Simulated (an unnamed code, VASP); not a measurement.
# MoS2 in two plane-wave programs, part 2 of 2

One calculation is typed for both programs; each brings its own data sets. How far apart do they land? The cell is taken from a series of runs on this material, whose earlier steps may have relaxed, scaled, displaced or heated it; both programs get it as it stands.

VASP 6.6.1 and the unnamed code.

So far: Set-up; VASP: G0W0 gap, PBE.

### Step 3. The unnamed code: G0W0 gap, PBE

Level of this step: the unnamed code beside VASP: G0W0 on Kohn-Sham DFT, plane waves, PBE (unnamed code).

The unnamed code runs on its default PAW (the set named soft_2) files.

The same cell, functional and mesh now go to the unnamed code, which takes its cutoff from its data sets.

File input.yaml:

```yaml
crystal:
  lattice:
    - [3.1491610477, 0.0, 0.0]
    - [-1.5745805239, 2.7272534679, 0.0]
    - [0.0, 0.0, 12.0912228302]
  atoms:
    - { symbol: Mo, position: [0.3333333333, 0.6666666667, 0.25] }
    - { symbol: Mo, position: [0.6666666667, 0.3333333333, 0.75] }
    - { symbol: S, position: [0.3333333333, 0.6666666667, 0.6205030208] }
    - { symbol: S, position: [0.6666666667, 0.3333333333, 0.1205030208] }
    - { symbol: S, position: [0.3333333333, 0.6666666667, 0.8794969792] }
    - { symbol: S, position: [0.6666666667, 0.3333333333, 0.3794969792] }
kpoints:
  mp_grid: { grid: [6, 6, 2] }
hamiltonian:
  xc: pbe
scf:
  occupations: { method: fixed }
gw:
  n_empty_bands: 382
  ecut_chi: 138
  qp_bands: [v2, c2]
  qp_kpoints: band_edges
  screening: { model: contour_deformation }
```

Run with:

```console
$ dft run input.yaml --threads 3 --pin off --max-ram 64512MiB --backend cuda --devices 1 --max-vram 24GiB --events-out ev --progress --plain --runs-dir out
```

Numbers of over 12 decimals in the logs are rounded to 6 here.

Output:

```text
GPUs: using 1 of 1 available (devices: 1).
Engine: dft, x86_64-unknown-linux-gnu
Pseudopotentials: kind: paw
Pseudopotential: Mo, paw, valence charge 14, recommended cutoff 420 eV (normal), Mo.paw
Pseudopotential: S, paw, valence charge 6, recommended cutoff 420 eV (normal), S.paw
Functional definition: PBE
  parameter kappa = 0.804
  parameter beta = 0.066725
  exchange = pbe_x(kappa = kappa, mu = beta*pi^2/3)
  correlation = pbe_c(beta = beta)
device memory: the entry about to start is reckoned to put 1.0 GiB on a device that reports 20.2 GiB free
GPU FFT provider: cuFFT
GPU libraries: cuBLAS 13.8.2, cuFFT 12.4.0, cuSOLVER 12.3.4
Crystal: 6 atoms, lattice volume = 103.846 Å³
Basis set: ecut = 420 eV, 2009 PW (Γ)
Bands: 32, of which v1, the nominal top of the filled ones, is band 26 counted from 1 (25 counted from 0)
Symmetry: 24 space group operations
Space group: P63/mmc (ITA 194), of the structure as read, at distance tolerance 4.7e-5 Å
k-points: 14 of 72
Non-local potential: Mo, projectors of the file, l = 0: 3, l = 1: 2, l = 2: 2, l = 3: 1
Non-local potential: S, projectors of the file, l = 0: 2, l = 1: 2, l = 2: 2
PAW form: soft (Blöchl's): semilocal exchange-correlation on the pseudo side does not see the compensation charge
PAW one-centre angular grid: Mo, 590 points (default); XC on 64 Gauss nodes
PAW one-centre angular grid: S, 110 points (default); XC on 64 Gauss nodes
Initial density: superposition of atomic densities (neutral atoms: chi_scale 0, normalization atom), corrected by the library's trained network
Initial wavefunctions: pseudopotential atomic-orbital guess
GPU buffer pool allocated for 46656 grid points (all kernels)
GPU transforms: local potential and band sums: pruned to the plane-wave sphere, on 24×24×81
Functional: x = pbe(κ = 0.804, μ = 0.219515), c = pbe(β = 0.066725)
SCF iter   1: F=—  HF=-13525.458673 eV  |F-HF|=—  |Δ(HF+E_count)|=         —  Δρ=5.65e-3  dr2=8.98e-3  ethr=1.77e-3  ⟨swp⟩=5.0  Hψ=1663  notcnv=0  defer=42
preconditioner: auto → Resta (q_TF=auto, 2.431 Å⁻¹)  ε∞=8.8  [insulator: Δε(μ)=0.789 eV  Ē_g=7.836 eV  n_scr=26 (ndim 8)  ℏωp=21.9 eV  f_vac=0.010  ε∞_Penn≈8.8]
SCF iter   2: F=—  HF=-13525.467529 eV  |F-HF|=—  |Δ(HF+E_count)|=   8.86e-3  Δρ=3.24e-3  dr2=2.56e-3  ethr=1.73e-5  ⟨swp⟩=2.1  Hψ=843  notcnv=0  defer=54
SCF iter   3: F=—  HF=-13525.472318 eV  |F-HF|=—  |Δ(HF+E_count)|=   4.79e-3  Δρ=9.29e-4  dr2=1.85e-3  ethr=4.92e-6  ⟨swp⟩=2.0  Hψ=683  notcnv=0  defer=54
SCF iter   4: F=—  HF=-13525.472171 eV  |F-HF|=—  |Δ(HF+E_count)|=   1.47e-4  Δρ=1.25e-4  dr2=1.64e-5  ethr=3.55e-6  ⟨swp⟩=2.1  Hψ=575  notcnv=0  defer=52
SCF iter   5: F=—  HF=-13525.472181 eV  |F-HF|=—  |Δ(HF+E_count)|=   9.95e-6  Δρ=5.25e-5  dr2=2.57e-6  ethr=3.15e-8  ⟨swp⟩=2.0  Hψ=642  notcnv=0  defer=6
SCF iter   6: F=—  HF=-13525.472183 eV  |F-HF|=—  |Δ(HF+E_count)|=   1.87e-6  Δρ=9.46e-6  dr2=1.02e-7  ethr=4.94e-9  ⟨swp⟩=2.0  Hψ=638  notcnv=0  defer=6
SCF iter   7: F=-13525.472183 eV  HF=-13525.472183 eV  |F-HF|=2.60e-9  |Δ(HF+E_count)|=   6.87e-8  Δρ=2.42e-6  dr2=5.12e-9  ethr=1.92e-10  ⟨swp⟩=4.8  Hψ=1325  notcnv=0
SCF 1 converged in 7 iterations: F = -13525.472183 eV  dr2 = 5.12e-9
  greatest PAW one-centre occupation: 0.998 electrons in one spin orbital (limit 2), on the Mo atom at site 1 (counted from 0), in its partial waves of l = 0
device memory: the entry about to start is reckoned to put 1.1 GiB (of the 1.2 GiB reckoned in all, the device holds 0.1 GiB already) on a device that reports 20.1 GiB free
NSCF: frozen V_eff on 14 k-points, pencils in batches of 32, up to order 128
the band table was solved once the SCF had ended and its energy, with any forces and stress, was formed, with the checks that follow a solve (1758 applications of the Hamiltonian). They found nothing against the state; the energy, forces and stress were not computed again (output.eigenvalues in the input reference)
device memory: the entry about to start is reckoned to put 4.6 GiB on a device that reports 20.2 GiB free
NSCF: frozen V_eff on 14 k-points
G₀W₀ screening: q 1/14
[... further progress lines ...]
SCF converged after 7 iterations
Free energy (F): -13525.472183 eV
Harris-Foulkes:  -13525.472183 eV  (|F-HF|=2.60e-9)
Internal energy: -13525.472183 eV  (E = F + TS)
E sigma→0 (E₀):  -13525.472183 eV
Fermi energy:    11.469493 eV
--- Per-component energies (eV) ---
  E_band       = -286.760013
  E_kinetic    = 1314.487872
  E_local      = -3761.858578  (includes V_loc(G=0)·N_el)
  E_nonlocal   = 398.558486
  E_hartree    = 1440.189996
  E_xc         = -758.065911
  E_vxc        = -811.476064  (∫ρ·V_xc dr)
  E_paw        = -8803.193604  (= ΣΔE_a)
  E_vpaw       = -306.850147  (= ΣTr[D̂ρ^β])
  E_aug_tail   = 0.000084  (compensation charges beyond the density's cutoff)
  E_ewald      = -3355.590528
  E_smearing   = -0.000000  (= −TS)
  E_closure    = 0.000000  (closes the sum)
  Σ components = -13525.472183   (vs F -13525.472183, Δ=0.00e0)
--- Band table (eV; the first three rows and the last of 14) ---
  k-point 0: bands = [... 22 lower, 9.3070, 10.1846, 10.3612, 11.4695, 13.5510, 13.5510, 13.5865, 13.5865, ... 2 higher]
  k-point 1: bands = [... 22 lower, 9.2766, 9.2766, 11.2026, 11.2026, 13.5546, 13.5546, 13.5546, 13.5546, ... 2 higher]
  k-point 2: bands = [... 22 lower, 9.3437, 10.1727, 10.3067, 10.6288, 12.9272, 13.2681, 13.3204, 13.5257, ... 2 higher]
  k-point 13: bands = [... 22 lower, 8.4992, 8.4992, 10.7131, 10.7131, 12.5289, 12.5289, 13.6845, 13.6845, ... 2 higher]
--- G₀W₀: contour deformation, 7 samples at zero and on the imaginary axis and 1 off it, 72 q-points, 382 empty bands' worth ---
  eigenvalues of the whole cell's RPA ε∞ on this k-mesh (on a slab, of 1 + 4πα/V) = 6.9270, 15.2155, 15.2155; static W/v taken at q = 0 is 0.070175
  bands read: the sum over 408 bands ends inside a degenerate multiplet in 3 slots, whose members it reads at an even weight; the widest, k=1: bands 407 to 410 (counted from 1) at 2/4 each
  gw.qp_kpoints: band_edges: 12 of 14 stored k-points solved, in 1 pass; an edge of the gap read off the rows below is read off those points alone
    valence top: of the k-points left out ik 7 came nearest to being solved in a further pass, in band 25 (counted from 1, as in the quasiparticle table): it holds the edge there only if its correction is more favourable than any solved in that band by at least 1.362 eV; those differ by 0.408 eV
    conduction bottom: of the k-points left out ik 5 came nearest to being solved in a further pass, in band 27 (counted from 1, as in the quasiparticle table): it holds the edge there only if its correction is more favourable than any solved in that band by at least 0.751 eV; those differ by 0.251 eV
    ik  band        ε_KS         Σx   Σc(E_QP)       V_xc       Z   E_QP_lin       E_QP  E_QP is
     0    25     10.3612   -18.6159     1.9135   -16.2909  0.7492     9.9470     9.9497  root
     0    26     11.4695   -19.7771     0.4891   -19.2397  0.7401    11.4212    11.4212  root
     0    27     13.5510   -13.8172    -4.3603   -18.5516  0.7416    13.9278    13.9251  root
     0    28     13.5510   -13.8172    -4.3603   -18.5516  0.7416    13.9278    13.9251  root
     1    25     11.2026   -19.4779     0.7746   -18.5973  0.7420    11.0964    11.0966  root
     1    26     11.2026   -19.4779     0.7746   -18.5973  0.7420    11.0964    11.0966  root
     1    27     13.5546   -13.7550    -4.3488   -18.4686  0.7412    13.9220    13.9194  root
     1    28     13.5546   -13.7550    -4.3488   -18.4686  0.7412    13.9220    13.9194  root
     2    25     10.3067   -18.6346     1.9048   -16.3325  0.7481     9.9069     9.9094  root
     2    26     10.6288   -19.3936     0.9064   -18.4074  0.7381    10.5489    10.5490  root
     2    27     12.9272   -13.6802    -4.1201   -18.0911  0.7415    13.2193    13.2179  root
     2    28     13.2681   -14.0984    -4.1339   -18.5462  0.7337    13.5840    13.5820  root
     3    25     10.5911   -19.3962     1.0473   -18.2368  0.7388    10.4789    10.4791  root
     3    26     10.5911   -19.3962     1.0473   -18.2368  0.7388    10.4789    10.4791  root
     3    27     13.1451   -13.9378    -4.2694   -18.5397  0.7401    13.4795    13.4775  root
     3    28     13.1451   -13.9378    -4.2694   -18.5397  0.7401    13.4795    13.4775  root
     4    25      9.5539   -18.5625     1.3811   -17.0563  0.7297     9.4284     9.4288  root
     4    26      9.8611   -19.1095     1.2918   -17.7174  0.7330     9.7607     9.7609  root
     4    27     12.8021   -14.3118    -4.3284   -19.0144  0.7379    13.1789    13.1763  root
     4    28     12.9242   -15.3552    -4.3701   -20.1621  0.7320    13.3647    13.3610  root
     6    25      9.9753   -17.6903     1.3822   -16.0351  0.7478     9.7008     9.7022  root
     6    26     10.1268   -18.4942     1.2400   -17.0790  0.7428     9.9511     9.9516  root
     6    27     13.0748   -16.7015    -4.7560   -21.9990  0.7225    13.6231    13.6164  root
     6    28     13.1307   -16.6576    -4.7899   -21.9834  0.7213    13.6733    13.6666  root
[...]
12    25     10.6265   -19.0928     0.5240   -18.5541  0.7406    10.6117    10.6117  root
    12    26     10.8275   -19.5530     0.4378   -19.1255  0.7404    10.8379    10.8379  root
    12    27     12.5268   -16.1420    -4.0146   -20.5943  0.7348    12.9676    12.9645  root
    12    28     12.5268   -16.1420    -4.0146   -20.5943  0.7348    12.9676    12.9645  root
    13    25     10.7131   -19.2545     0.4763   -18.7748  0.7407    10.7096    10.7096  root
    13    26     10.7131   -19.2545     0.4763   -18.7748  0.7407    10.7096    10.7096  root
    13    27     12.5289   -16.1346    -4.0140   -20.5854  0.7349    12.9688    12.9657  root
    13    28     12.5289   -16.1346    -4.0140   -20.5854  0.7349    12.9688    12.9657  root
```

It took 17 s on 1 × NVIDIA H100 80GB HBM3 (shared by up to 3 runs) with 3 threads of AMD EPYC 7R13 (Zen 3), shared host.

The column dr2 measures how far the density is from self-consistency, as an energy; F and HF (Harris–Foulkes) agree once it is small.

### Step 4. Differences

Known differences besides the potentials themselves: fixed occupations in the unnamed code, narrow Gaussian smearing in VASP; the cutoff is 420 eV in the unnamed code and 370 eV in VASP; the unnamed code integrates over frequency by contour deformation, VASP on a grid of NOMEGA points; the unnamed code's G0W0 levels solve the quasiparticle equation, VASP's are linearised. Total energies have different zeros and are not compared.

The two programs side by side:

```
                   quantity  unnamed  VASP  difference
  G0W0 gap on the mesh (eV)    1.13  1.20       -0.07
Kohn-Sham gap under it (eV)    0.79  0.79        0.00
```

VASP's log warns that its frequency grid doesn't suit quasiparticle energies on this mesh.

### Step 5. What came out

```json
{"difference in G0W0 gap on the mesh (G0W0 gap, PBE)": "-0.070 eV"}
```

What this shows: The difference in G0W0 gap on the mesh is -0.070 eV (G0W0 gap, PBE). Such differences can come from data sets, numerical settings and the points named under the comparisons, not from the functional's error against experiment.

### Correction: the frequency grid was too coarse

The run discussed here is from an earlier part, so its input isn't shown above.

The log of VASP's G0W0 run flags a fault:

```text
 -----------------------------------------------------------------------------
|                                                                             |
|           W    W    AA    RRRRR   N    N  II  N    N   GGGG   !!!           |
|           W    W   A  A   R    R  NN   N  II  NN   N  G    G  !!!           |
|           W    W  A    A  R    R  N N  N  II  N N  N  G       !!!           |
|           W WW W  AAAAAA  RRRRR   N  N N  II  N  N N  G  GGG   !            |
|           WW  WW  A    A  R   R   N   NN  II  N   NN  G    G                |
|           W    W  A    A  R    R  N    N  II  N    N   GGGG   !!!           |
|                                                                             |
|     Automatic setting of frequency mesh for GW failed. Frequency mesh       |
|     properly not suitable for determining QP energies. Consider             |
|     increasing number of kpoints.                                           |
|                                                                             |
 -----------------------------------------------------------------------------
```

NOMEGA = 64 has to cover frequencies up to 384 eV, and near 10 eV its points are 0.59 eV apart. Its first step, 0.69 eV, is too large beside a starting gap of 0.79 eV. The warning suggests more k points, but the grid itself can be refined on the same mesh. A coarse grid also brings a wide broadening, because the default CSHIFT goes as OMEGAMAX/NOMEGA, and that shifts the quasiparticle levels.

The cure is more frequencies, with the end of the grid's dense part (OMEGAMAX) set by hand. CSHIFT is fixed as well, or the broadening would change with every grid. After a fresh ground state and empty bands, the GW step runs with these changes:

```diff
-NOMEGA = 64
+NOMEGA = 384
+MAXMEM = 1400
+OMEGAMAX = 30
+CSHIFT = 0.2
```

MAXMEM only caps each rank's memory. Started by `mpirun -np 12 vasp_std`, it gives these band edges in OUTCAR:

```text
 k-point   1 :       0.0000    0.0000    0.0000
  band No.  KS-energies  QP-energies   sigma(KS)   V_xc(KS)     V^pw_x(r,r')   Z            occupation Imag(sigma)
    ...
     26       7.9270       7.8881     -16.3564     -16.3039     -16.8335       0.7410       2.0000       0.0165
    ...
 k-point   5 :       0.1667    0.1667    0.0000
  band No.  KS-energies  QP-energies   sigma(KS)   V_xc(KS)     V^pw_x(r,r')   Z            occupation Imag(sigma)
    ...
     27       8.7122       9.0143     -14.6651     -15.0680     -10.8927       0.7498       0.0000      -0.0361
```

One finer run alone wouldn't show convergence, so it is part of a series:

| run | NOMEGA | OMEGAMAX (eV) | CSHIFT (eV) | spacing near 10 eV (eV) | grid warning | gap (eV) |
| --- | --- | --- | --- | --- | --- | --- |
| first run | 64 | default | default | 0.59 | yes | 1.200 |
| the same again | 64 | default | default | 0.59 | yes | 1.200 |
| test | 192 | 30 | 0.4 | 0.31 | no | 1.138 |
| test | 192 | 30 | 0.2 | 0.31 | no | 1.127 |
| rerun | 384 | 30 | 0.2 | 0.15 | no | 1.126 |

Doubling the grid from 192 to 384 points moves the gap by 1 meV, and the warning is gone. Halving the broadening from 0.4 to 0.2 eV moves it by 11 meV. The rerun is thus converged in the frequency integration to about 0.02 eV. The first run was on 8 MPI ranks of Intel Xeon 6975P-C (Granite Rapids), shared host. The new runs used another build of VASP 6.6.1, on 12 MPI ranks of AMD EPYC (Zen 4) in a virtual machine, shared host.

The quasiparticle gap on this mesh is 1.13 eV, not 1.20 eV: the first grid put it 0.07 eV (7 %) too high. The GW correction to the starting gap is +0.34 eV in place of +0.42 eV. Any other number that rests on VASP's first quasiparticle levels is still that of the coarse grid. Convergence in the bands, the response cutoff and the k mesh is a separate matter, which this test doesn't settle.

Beside the unnamed code, whose run is unchanged:

| quantity (eV) | unnamed code | VASP, first | VASP, rerun | difference, first | difference, rerun |
| --- | --- | --- | --- | --- | --- |
| G0W0 gap | 1.13 | 1.20 | 1.13 | -0.07 | 0.00 |

The two programs' G0W0 gaps were 0.07 eV apart, and now agree to 0.01 eV. Most of the first difference came from VASP's frequency grid.

[Lines on the potential files, build, host, timing and source positions are cut from VASP's logs without a mark.]

[Logs are printed without paths, hosts, clocks, repeated set-up lines and the standing remarks that a program may print on its own settings, such as how far it seeks lower states.]

[Hosts, paths, dates, database ids (printed as entryN), source tags and the programs' standing remarks are cut or masked in the printed files.]
